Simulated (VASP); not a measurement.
Set up this calculation in VASP 6.6.1, as the native input.

| Property | Result |
| --- | --- |
| Task | relaxation of cell and atoms |
| Functional | PBE |
| Potentials or basis | VASP PAW PBE potentials, release 64 (Ge_d, Pt) |
| Cutoff | 520 eV |
| k mesh | 7 × 7 × 4 |
| Occupations | gaussian, width 0.15 eV |
| Spin | no spin polarisation |
| Further INCAR settings | PREC = Normal; LREAL = Auto; ALGO = Fast; EDIFF = 1e-05; ISYM = 0; IBRION = 2; EDIFFG = -0.03; NSW = 110; ISIF = 3 |

The structure of GePt lies in POSCAR:

```
GePt
1.0
    7.9234393100     -0.0082283700     -0.0395290400
   -1.9844233300      3.3350519000      0.0302688800
   -0.0276801500      0.0329683000      5.5543609200
Ge Pt
4 4
Direct
    0.1607224500      0.6418955000      0.2385413800
    0.6603710000      0.6508142900      0.2356574200
    0.3445395000      0.3771107400      0.7483206600
    0.8276567600      0.3333069700      0.7859598200
    0.0141866100      0.0035169400      0.9966806800
    0.5110927000      0.0095864000      0.0030641400
    0.9903706800      0.0127150100      0.5362458000
    0.4930855600      0.0062011800      0.4937012200
```

The cell was built by a generator and needn't be a form met in nature.

These files were run (other wordings do the same):

INCAR

```
SYSTEM = GePt
ALGO = Fast
EDIFF = 1E-5
EDIFFG = -0.03
ENCUT = 520
GGA = PE
IBRION = 2
ISIF = 3
ISMEAR = 0
ISYM = 0
KPAR = 4
LASPH = .TRUE.
LCHARG = .FALSE.
LREAL = Auto
LWAVE = .FALSE.
NELM = 80
NSW = 110
PREC = Normal
SIGMA = 0.15
```

KPOINTS

```
k-points
0
G
  7 7 4
  0 0 0
```

Potentials or basis: VASP PAW PBE potentials, release 64 (Ge_d, Pt).

Run with:

```console
$ cat potpaw_PBE.64/Ge_d/POTCAR potpaw_PBE.64/Pt/POTCAR > POTCAR
$ mpirun -np 4 vasp_std > vasp.out
```

Results of the run:

```json
{
 "Relaxed volume": "17.58 Å³/atom",
 "Relaxed cell": "a = 7.758 Å, b = 3.852 Å, c = 5.425 Å, α = 89.98°, β = 89.99°, γ = 119.82°",
 "Space group after relaxing (to 0.05 Å)": "Pnma (No. 62)",
 "Energy gained by relaxing": "83.4 meV/atom",
 "Ionic steps": "32",
 "Pressure after relaxing": "0.2 GPa",
 "Largest force after relaxing": "0.027 eV/Å",
 "Band gap on the k mesh": "none (metal or under the smearing width)"
}
```

Wall time 23 min on 4 MPI ranks on Intel(R) Xeon(R) 6975P-C (Granite Rapids), on a shared host, peak memory 0.53 GiB a rank.

Refining the calculation:

There is a warning in the output of the VASP run above:

```
You have a (more or less) 'small supercell' and for smaller cells
it is recommended to use the reciprocal-space projection scheme!
The real-space optimization is not efficient for small cells and it
is also less accurate ...
Therefore, set LREAL=.FALSE. in the INCAR file.
```

LREAL = Auto evaluates the projectors on a real-space grid. That approximation is meant to save time in large cells, and LREAL = .FALSE. avoids its error.

The run was repeated with this line in the INCAR, and nothing else changed:

```
LREAL = .FALSE.
```

The warning no longer appears.

|  | first run | second run |
| --- | --- | --- |
| relaxed volume per atom (Å³) | 17.58 | 17.59 |
| relaxed length of the first cell vector (Å) | 7.758 | 7.753 |
| relaxed length of the second cell vector (Å) | 3.852 | 3.866 |
| relaxed length of the third cell vector (Å) | 5.425 | 5.426 |

Here the values hardly move, which could only be known by checking.

Both runs used VASP 6.6.1, the later one in a build with local bug fixes. The second took 136 min on one core of an Intel Xeon 6975P-C, on a shared host.
